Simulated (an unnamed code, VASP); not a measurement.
# Cross-check of SiO2 (Cristobalite) between VASP and the unnamed code

Aim: how closely do two programs agree when they are given the same cell, functional and k mesh? The cell is taken from a series of runs on this material, whose earlier steps may have relaxed, scaled, displaced or heated it; both programs get it as it stands.

Program: the unnamed code. Level of theory: plane waves, with VASP 6.6.1 beside it; G0W0 gap at PBE0 form with 50 % exact exchange. Results are calculated unless marked as measured.

## Step 1: Set-up

It takes space group P4_12_12 (No. 92, tetragonal). The conventional cell has a = 4.982 Å, b = 4.982 Å, c = 6.963 Å, α = 90.00°, β = 90.00°, γ = 90.00°. Si has 4 O at 1.60 to 1.61 Å nearest. O has 2 Si at 1.60 to 1.61 Å nearest. Farther neighbours and most contacts between anions are not listed.

As a file:

```xyz
12
Lattice="4.9820 0.0000 0.0000 0.0000 4.9820 0.0000 0.0000 0.0000 6.9630" Properties=species:S:1:pos:R:3 pbc="T T T"
Si    1.4895    1.4895    0.0000
Si    1.0015    3.9805    1.7408
Si    3.4925    3.4925    3.4815
Si    3.9805    1.0015    5.2222
O     1.1951    0.5155    1.2403
O     1.9755    3.6861    2.9811
O     3.7869    4.4665    4.7218
O     3.0065    1.2959    6.4626
O     3.6861    1.9755    3.9819
O     4.4665    3.7869    2.2412
O     1.2959    3.0065    0.5004
O     0.5155    1.1951    5.7227
```

## Step 2: VASP: G0W0 gap, PBE0 form with 50 % exact exchange

Quasiparticle shifts depend on high empty states and on the cores, so they are the hardest test of two PAW sets.

Lines of VASP's logs that name or quote its potential files are left out.

The run reads the wave functions of an earlier VASP run, which isn't shown here.

INCAR

```
SYSTEM = SiO2
PREC = Accurate
ENCUT = 440
ISMEAR = 0
SIGMA = 0.01
LREAL = .FALSE.
LHFCALC = .TRUE.
AEXX = 0.25
GGA = PE
LASPH = .TRUE.
NBANDS = 752
PRECFOCK = Fast
ALGO = EVGW0
NELMGW = 1
ENCUTGW = 150
NOMEGA = 64
NBANDSGW = 40
LWAVE = .FALSE.
LCHARG = .FALSE.
```

POSCAR

```
SiO2
1.0
    4.9820000000      0.0000000000      0.0000000000
    0.0000000000      4.9820000000      0.0000000000
    0.0000000000      0.0000000000      6.9630000000
Si O
4 8
Direct
    0.2989700000      0.2989700000      0.0000000000
    0.2010300000      0.7989700000      0.2500000000
    0.7010300000      0.7010300000      0.5000000000
    0.7989700000      0.2010300000      0.7500000000
    0.2398900000      0.1034700000      0.1781300000
    0.3965300000      0.7398900000      0.4281300000
    0.7601100000      0.8965300000      0.6781300000
    0.6034700000      0.2601100000      0.9281300000
    0.7398900000      0.3965300000      0.5718700000
    0.8965300000      0.7601100000      0.3218700000
    0.2601100000      0.6034700000      0.0718700000
    0.1034700000      0.2398900000      0.8218700000
```

KPOINTS

```
Automatic mesh
0
Gamma
2 2 2
0 0 0
```

The projector-augmented-wave data sets are Si_GW and O_GW (PBE family, release 64).

Started as:

```bash
export OMP_NUM_THREADS=3
mpirun -np 1 vasp_std
```

Numbers of over 12 decimals in the logs are rounded to 6 here.

Output:

```text
[banner, memory and clock lines left out]
running    1 mpi-ranks, on    1 nodes
 distrk:  each k-point on    1 cores,    1 groups
 distr:  one band on    1 cores,    1 groups
 Offloading initialized ...    1 GPUs detected
 POSCAR found type information on POSCAR SiO
 POSCAR found :  2 types and      12 ions
|                                                                             |
|           W    W    AA    RRRRR   N    N  II  N    N   GGGG   !!!           |
|           W    W   A  A   R    R  NN   N  II  NN   N  G    G  !!!           |
|           W    W  A    A  R    R  N N  N  II  N N  N  G       !!!           |
|           W WW W  AAAAAA  RRRRR   N  N N  II  N  N N  G  GGG   !            |
|           WW  WW  A    A  R   R   N   NN  II  N   NN  G    G                |
|           W    W  A    A  R    R  N    N  II  N    N   GGGG   !!!           |
|                                                                             |
|     The default for ENCUTGWSOFT is different in this version of VASP.       |
|     please manually set ENCUTGWSOFT =150 in the INCAR file.                 |
|                                                                             |

 LDA part: xc-table for (Slater+PW92), standard interpolation
 found WAVECAR, reading the header
 POSCAR, INCAR and KPOINTS ok, starting setup
 FFT: planning ... GRIDC
 FFT: planning ... GRID_SOFT
 FFT: planning ... GRID
 reading WAVECAR
 the WAVECAR file was read successfully
 initial charge from wavefunction

 The Fermi energy was updated, please check that it is located mid-gap
 values below the HOMO (VB) or above the LUMO (CB) will cause erroneous energies
 E-fermi :   2.3329

 calculate exact exchange contribution
 the WAVEDER file was read successfully
energies w=
    0.000    0.000    0.986    0.000    1.969    0.000    2.948    0.000
    3.921    0.000    4.887    0.000    5.843    0.000    6.789    0.000
    7.723    0.000    8.646    0.000    9.556    0.000   10.455    0.000
   11.341    0.000   12.215    0.000   13.079    0.000   13.932    0.000
   14.776    0.000   15.613    0.000   16.442    0.000   17.266    0.000
   18.086    0.000   18.904    0.000   19.721    0.000   20.539    0.000
   21.359    0.000   22.184    0.000   23.016    0.000   23.856    0.000
   24.707    0.000   25.572    0.000   26.453    0.000   27.353    0.000
   28.275    0.000   29.222    0.000   30.199    0.000   31.209    0.000
   32.256    0.000   33.347    0.000   34.487    0.000   35.682    0.000
   36.941    0.000   38.270    0.000   39.682    0.000   41.187    0.000
   42.799    0.000   44.533    0.000   46.409    0.000   48.450    0.000
   50.683    0.000   53.142    0.000   55.867    0.000   58.910    0.000
   62.334    0.000   66.223    0.000   70.682    0.000   75.852    0.000
   81.921    0.000   89.151    0.000   97.909    0.000  108.737    0.000
  122.459    0.000  140.401    0.000  164.832    0.000  200.000    0.000
 responsefunction array rank=     728
 LDA part: xc-table for (Slater+PW92), standard interpolation

 allocating  64 responsefunctions rank=   728
 shmem allocating  64 responsefunctions rank=   728
 response function shared by NCSHMEM nodes    1
 Doing            64  frequencies on each core in blocks of            64
NQ=   1    0.0000    0.0000    0.0000,
|.........|.........|.........|.........|.........|.........|.........|.........
 performed        729000 updates of chi_q(r,r)
 total number of BLAS operations       2835.57 Gflops
NQ=   2    0.5000    0.0000    0.0000,
|.........|.........|.........|.........|.........|.........|.........|.........
 performed       1578000 updates of chi_q(r,r)
 total number of BLAS operations       6419.35 Gflops
NQ=   3    0.5000    0.5000    0.0000,
|.........|.........|.........|.........|.........|.........|.........|.........
 performed       2307000 updates of chi_q(r,r)
 total number of BLAS operations       9312.16 Gflops
NQ=   4    0.0000    0.0000    0.5000,
|.........|.........|.........|.........|.........|.........|.........|.........
 performed       3036000 updates of chi_q(r,r)
 total number of BLAS operations      12188.56 Gflops
NQ=   5    0.5000    0.0000    0.5000,
|.........|.........|.........|.........|.........|.........|.........|.........
 performed       3885000 updates of chi_q(r,r)
 total number of BLAS operations      15792.11 Gflops
NQ=   6    0.5000    0.5000    0.5000,
|.........|.........|.........|.........|.........|.........|.........|.........
 performed       4614000 updates of chi_q(r,r)
 total number of BLAS operations      18885.52 Gflops
 resolving degeneracies of screened two electron integrals

 calculate QP shifts <psi_nk| G(iteration)W_0 |psi_nk>: iteration 1
 entering main loop
```

Parts of OUTCAR (step 2):

```text
ion  position               nearest neighbor table
   1  0.299  0.299  0.000-   5 1.60  12 1.60  11 1.61   8 1.61   2 3.08   4 3.08   2 3.08   4 3.08

  LATTYP: Found a simple tetragonal cell.
 ALAT       =     4.9820000000
 C/A-ratio  =     1.3976314733

 Subroutine GETGRP returns: Found  8 space group operations
 (whereof  2 operations were pure point group operations)

The static configuration has the point symmetry C_2 .
 The point group associated with its full space group is D_4 .

 Found      6 irreducible k-points:

   k-points           NKPTS =      6   k-points in BZ     NKDIM =      8   number of bands    NBANDS=    752

   dimension x,y,z NGX =    36 NGY =   36 NGZ =   48
   dimension x,y,z NGXF=    72 NGYF=   72 NGZF=   96

   ENCUT  =  440.0 eV  32.34 Ry    5.69 a.u.   8.52  8.52 11.91*2*pi/ulx,y,z

   NELECT =      64.0000    total number of electrons

  energy-cutoff  :      440.00
  volume of cell :      172.82
      direct lattice vectors                 reciprocal lattice vectors
     4.982000000  0.000000000  0.000000000     0.200722601  0.000000000  0.000000000
     0.000000000  4.982000000  0.000000000     0.000000000  0.200722601  0.000000000
     0.000000000  0.000000000  6.963000000     0.000000000  0.000000000  0.143616257

 k-points in reciprocal lattice and weights: Automatic mesh
   0.00000000  0.00000000  0.00000000       0.125
   0.50000000  0.00000000  0.00000000       0.250
   0.50000000  0.50000000  0.00000000       0.125
   0.00000000  0.00000000  0.50000000       0.125
   0.50000000  0.00000000  0.50000000       0.250
   0.50000000  0.50000000  0.50000000       0.125

 E-fermi :   2.3329

 QP shifts <psi_nk| G(iteration)W_0 |psi_nk>: iteration 1
 for sc-GW calculations column KS-energies equals QP-energies in previous step
 and V_xc(KS)=  KS-energies - (<T + V_ion + V_H > + <T+V_H+V_ion>^1  + <V_x>^1)
 k-point   1 :       0.0000    0.0000    0.0000
  band No.  KS-energies  QP-energies   sigma(KS)   V_xc(KS)     V^pw_x(r,r')   Z            occupation Imag(sigma)
    ...
     29      -2.5256      -3.3920     -22.3445     -21.3130     -25.6333       0.8399       2.0000       0.0646
     30      -2.1197      -2.9408     -22.5645     -21.5872     -25.8675       0.8403       2.0000       0.0635
     31      -2.1197      -2.9408     -22.5645     -21.5872     -25.8675       0.8403       2.0000       0.0635
     32      -1.8360      -2.6350     -22.5815     -21.6313     -25.8599       0.8410       2.0000       0.0627
     33       6.5017       7.1236      -7.4547      -8.1471      -4.7467       0.8982       0.0000      -0.0626
     34       9.7421      10.5444      -7.3649      -8.2659      -4.3259       0.8904       0.0000      -0.0721
     35       9.7421      10.5444      -7.3649      -8.2659      -4.3259       0.8904       0.0000      -0.0721
     36      10.2367      11.2375      -8.5902      -9.7242      -5.3941       0.8825       0.0000      -0.0769
    ...

 k-point   2 :       0.5000    0.0000    0.0000
  band No.  KS-energies  QP-energies   sigma(KS)   V_xc(KS)     V^pw_x(r,r')   Z            occupation Imag(sigma)
    ...
     29      -2.5185      -3.3988     -22.0136     -20.9656     -25.2728       0.8400       2.0000       0.0654
     30      -2.5185      -3.3988     -22.0136     -20.9656     -25.2728       0.8400       2.0000       0.0654
     31      -2.3350      -3.1851     -22.3424     -21.3300     -25.6395       0.8398       2.0000       0.0646
     32      -2.3350      -3.1851     -22.3424     -21.3300     -25.6395       0.8398       2.0000       0.0646
     33       8.6228       9.3796      -8.0813      -8.9303      -5.3140       0.8914       0.0000      -0.0667
     34       8.6228       9.3796      -8.0813      -8.9303      -5.3140       0.8914       0.0000      -0.0667
     35      10.1744      10.9085      -6.8466      -7.6699      -3.8203       0.8917       0.0000      -0.0721
     36      10.1744      10.9085      -6.8466      -7.6699      -3.8203       0.8917       0.0000      -0.0721
    ...

 k-point   3 :       0.5000    0.5000    0.0000
  band No.  KS-energies  QP-energies   sigma(KS)   V_xc(KS)     V^pw_x(r,r')   Z            occupation Imag(sigma)
    ...
     29      -2.4583      -3.3127     -22.2827     -21.2665     -25.5428       0.8408       2.0000       0.0643
     30      -2.4583      -3.3127     -22.2827     -21.2665     -25.5428       0.8408       2.0000       0.0643
     31      -2.4124      -3.2618     -22.2872     -21.2767     -25.5526       0.8406       2.0000       0.0642
     32      -2.4124      -3.2618     -22.2872     -21.2767     -25.5526       0.8406       2.0000       0.0642
     33       9.6192      10.4208      -7.9988      -8.9008      -5.1627       0.8887       0.0000      -0.0696
     34       9.6192      10.4208      -7.9988      -8.9008      -5.1627       0.8887       0.0000      -0.0696
     35       9.8090      10.7205      -8.5525      -9.5826      -5.6398       0.8849       0.0000      -0.0717
     36       9.8090      10.7205      -8.5525      -9.5826      -5.6398       0.8849       0.0000      -0.0717
    ...

 k-point   4 :       0.0000    0.0000    0.5000
  band No.  KS-energies  QP-energies   sigma(KS)   V_xc(KS)     V^pw_x(r,r')   Z            occupation Imag(sigma)
    ...
     29      -2.3736      -3.2332     -22.2852     -21.2622     -25.5708       0.8403       2.0000       0.0644
     30      -2.3736      -3.2332     -22.2852     -21.2622     -25.5708       0.8403       2.0000       0.0644
     31      -2.2564      -3.1047     -22.3037     -21.2945     -25.5917       0.8406       2.0000       0.0645
     32      -2.2564      -3.1047     -22.3037     -21.2945     -25.5917       0.8406       2.0000       0.0645
     33       7.7742       8.4822      -7.9999      -8.7926      -5.3016       0.8930       0.0000      -0.0648
     34       7.7742       8.4822      -7.9999      -8.7926      -5.3016       0.8930       0.0000      -0.0648
     35      10.4744      11.4605      -7.8623      -8.9773      -4.4812       0.8844       0.0000      -0.0788
     36      10.4744      11.4605      -7.8623      -8.9773      -4.4812       0.8844       0.0000      -0.0788
    ...

[... 2 further parts left out ...]
```

## Correction: the share of exact exchange, and the frequency grid

The two programs did not start from the same functional. The comparison was meant to have 50 % exact exchange, as the headings say and as the unnamed code was given, but the INCAR of VASP's run of step 2 has AEXX = 0.25. That is a valid input, so VASP had no reason to object, and the first comparison says nothing about the programs. The ground state, the empty bands and the GW step all have to be run again with the right share.

The frequency grid is coarse too. The input set NOMEGA = 64 and nothing else about the grid, which reaches 200 eV with a spacing of 0.90 eV near 10 eV. Unless CSHIFT is set, fewer frequencies also mean a wider broadening of the response, and a wide broadening shifts the quasiparticle levels.

The cure is more frequencies, with the end of the grid's dense part (OMEGAMAX) set by hand. CSHIFT is fixed as well, or the broadening would change with every grid. After a fresh ground state and empty bands, the GW step runs with these changes:

```diff
-AEXX = 0.25
+AEXX = 0.5
-NOMEGA = 64
+NOMEGA = 384
+MAXMEM = 1400
+OMEGAMAX = 30
+CSHIFT = 0.2
```

MAXMEM only caps each rank's memory. Started by `mpirun -np 16 vasp_std`, it gives these band edges in OUTCAR:

```text
 k-point   1 :       0.0000    0.0000    0.0000
  band No.  KS-energies  QP-energies   sigma(KS)   V_xc(KS)     V^pw_x(r,r')   Z            occupation Imag(sigma)
    ...
     32      -3.6447      -3.1445     -22.8964     -23.4712     -25.8928       0.8702       2.0000      -0.0181
     33       7.3203       7.4025      -6.7634      -6.8527      -4.3007       0.9204       0.0000      -0.0217
```

The series that tests it:

| run | NOMEGA | OMEGAMAX (eV) | CSHIFT (eV) | spacing near 10 eV (eV) | gap (eV) |
| --- | --- | --- | --- | --- | --- |
| first run | 64 | default | default | 0.90 | 9.759 |
| with AEXX mended | 64 | default | default | 0.90 | 10.555 |
| test | 192 | 30 | 0.4 | 0.30 | 10.551 |
| test | 192 | 30 | 0.2 | 0.30 | 10.547 |
| rerun | 384 | 30 | 0.2 | 0.15 | 10.547 |

Doubling the grid from 192 to 384 points moves the gap by under 1 meV. Halving the broadening from 0.4 to 0.2 eV moves it by 3 meV. So the frequency integration is now good to about 0.02 eV. Differences are taken before rounding. The first run was on 1 × NVIDIA H100 80GB HBM3 (shared with other runs) with 1 MPI rank × 3 threads of AMD EPYC 7R13 (Zen 3), shared host. The new runs used another build of VASP 6.6.1, on 16 MPI ranks of AMD EPYC (Zen 4) in a virtual machine, shared host.

The quasiparticle gap on this mesh is 10.55 eV, not 9.76 eV: the first set-up put it 0.79 eV (7 %) too low. Convergence in the bands, the response cutoff and the k mesh is a separate matter, which this test doesn't settle.

(Continued in part 2 of 2.)

[Lines on the potential files, build, host, timing and source positions are cut from VASP's logs without a mark.]

[Logs are printed without paths, hosts, clocks, repeated set-up lines and the standing remarks that a program may print on its own settings, such as how far it seeks lower states.]

[Hosts, paths, dates, database ids (printed as entryN), source tags and the programs' standing remarks are cut or masked in the printed files.]
